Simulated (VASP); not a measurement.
# Si: G0W0 on PBE, by volume over the given one and cell

Si, Fd-3m (no. 227), 2 atoms in the cell. PBE, GW; PAW potentials Si_GW (PBE set).

| Volume over the given one | Cell | Quasiparticle gap on the mesh (eV) | Gap of the starting point on the mesh (eV) | Quasiparticle gap at the zone centre (eV) | Starting gap at the zone centre (eV) | Correction of the gap between the band edges on the mesh (eV) | Time (s) |
|---|---|---|---|---|---|---|---|
| 0.94 | scale = 0.94 | 1.09 | 0.58 | 3.22 | 2.56 | 0.51 | 36 |
| 0.97 | scale = 0.97 | 1.15 | 0.65 | 3.21 | 2.55 | 0.51 | 36 |
| 1 | as given | 1.23 | 0.71 | 3.21 | 2.54 | 0.52 | 40 |
| 1.03 | scale = 1.03 | 1.26 | 0.77 | 3.17 | 2.53 | 0.49 | 41 |

Limits: the gaps are those between levels on the mesh, so a band edge that lies off it isn't seen.

## Input of the first row

INCAR.step1:
```
SYSTEM = Si
PREC = Accurate ; ENCUT = 300
ISMEAR = 0 ; SIGMA = 0.05
LASPH = .TRUE. ; LREAL = .FALSE.
GGA = PE ; ALGO = Normal
EDIFF = 1E-8 ; NELM = 150
LWAVE = .TRUE. ; LCHARG = .FALSE.
KPAR = 4
```

INCAR.step2, as INCAR.step1 but for:
```
- ALGO = Normal
- NELM = 150
+ ALGO = Exact
+ NELM = 1
+ ISTART = 1
+ NBANDS = 176
+ LOPTICS = .TRUE.
```

INCAR.step3:
```
SYSTEM = Si
PREC = Accurate ; ENCUT = 300
ISMEAR = 0 ; SIGMA = 0.05
LASPH = .TRUE. ; LREAL = .FALSE.
GGA = PE ; ALGO = EVGW0
NBANDS = 176 ; NBANDSGW = 8
ENCUTGW = 160 ; NOMEGA = 48
PRECFOCK = Fast ; ISTART = 1
LWAVE = .FALSE. ; LCHARG = .FALSE.
NELMGW = 1 ; KPAR = 4
```

KPOINTS:
```
k-points
0
Gamma
  4 4 4
```

POSCAR:
```
Si
1.0
    0.0000000000      2.6662876123      2.6662876123
    2.6662876123      0.0000000000      2.6662876123
    2.6662876123      2.6662876123      0.0000000000
Si
2
Direct
    0.5000000000      0.5000000000      0.5000000000
    0.7500000000      0.7500000000      0.7500000000
```

Commands (each step's output is kept before the next begins):
```
cat potpaw_PBE.64/Si_GW/POTCAR > POTCAR
cp INCAR.step1 INCAR
mpirun -np 4 vasp_std > vasp.out
cp INCAR.step2 INCAR
mpirun -np 4 vasp_std > vasp.out
cp INCAR.step3 INCAR
mpirun -np 4 vasp_std > vasp.out
```

VASP 6.6.1 took 36 s on 4 cores (Intel Xeon Platinum 8175M @ 2.50GHz (Skylake/Cascade Lake)), a shared host.

A second look at the settings:

There is a warning in the output of one of the VASP runs behind these results (Si, GW on PBE, 4×4×4 mesh):

```
Automatic setting of frequency mesh for GW failed. Frequency mesh
properly not suitable for determining QP energies. Consider
increasing number of kpoints.
```

The frequency grid, with NOMEGA = 48 and OMEGAMAX left to VASP, is too coarse for a Kohn–Sham gap of 0.58 eV. The warning speaks of k-points, but it appears when OMEGAMAX/NOMEGA is more than about half the Kohn–Sham gap, and a denser frequency grid ends it on the same k mesh.

So the calculation was run again with these lines in the INCAR, and nothing else changed:

```
NOMEGA = 112
OMEGAMAX = 30
```

The warning no longer appears. A third run, with NOMEGA = 208, tests whether that is enough.

|  | first run | second run | third run |
| --- | --- | --- | --- |
| quasiparticle gap (eV) | 1.09 | 1.09 | 1.08 |
| least direct quasiparticle gap (eV) | 3.22 | 3.22 | 3.21 |

Here the coarse grid did little harm: the three values of the gap lie within 0.01 eV, and those of the direct gap within 0.01 eV. That could only be known by checking. The k mesh, the bands and the response cutoff are unchanged, so this says nothing about their convergence.

All runs used VASP 6.6.1, the later ones in a build with local bug fixes that don't change this comparison. The second took 59 s on one core of an Intel Xeon Platinum 8259CL, on a shared host.
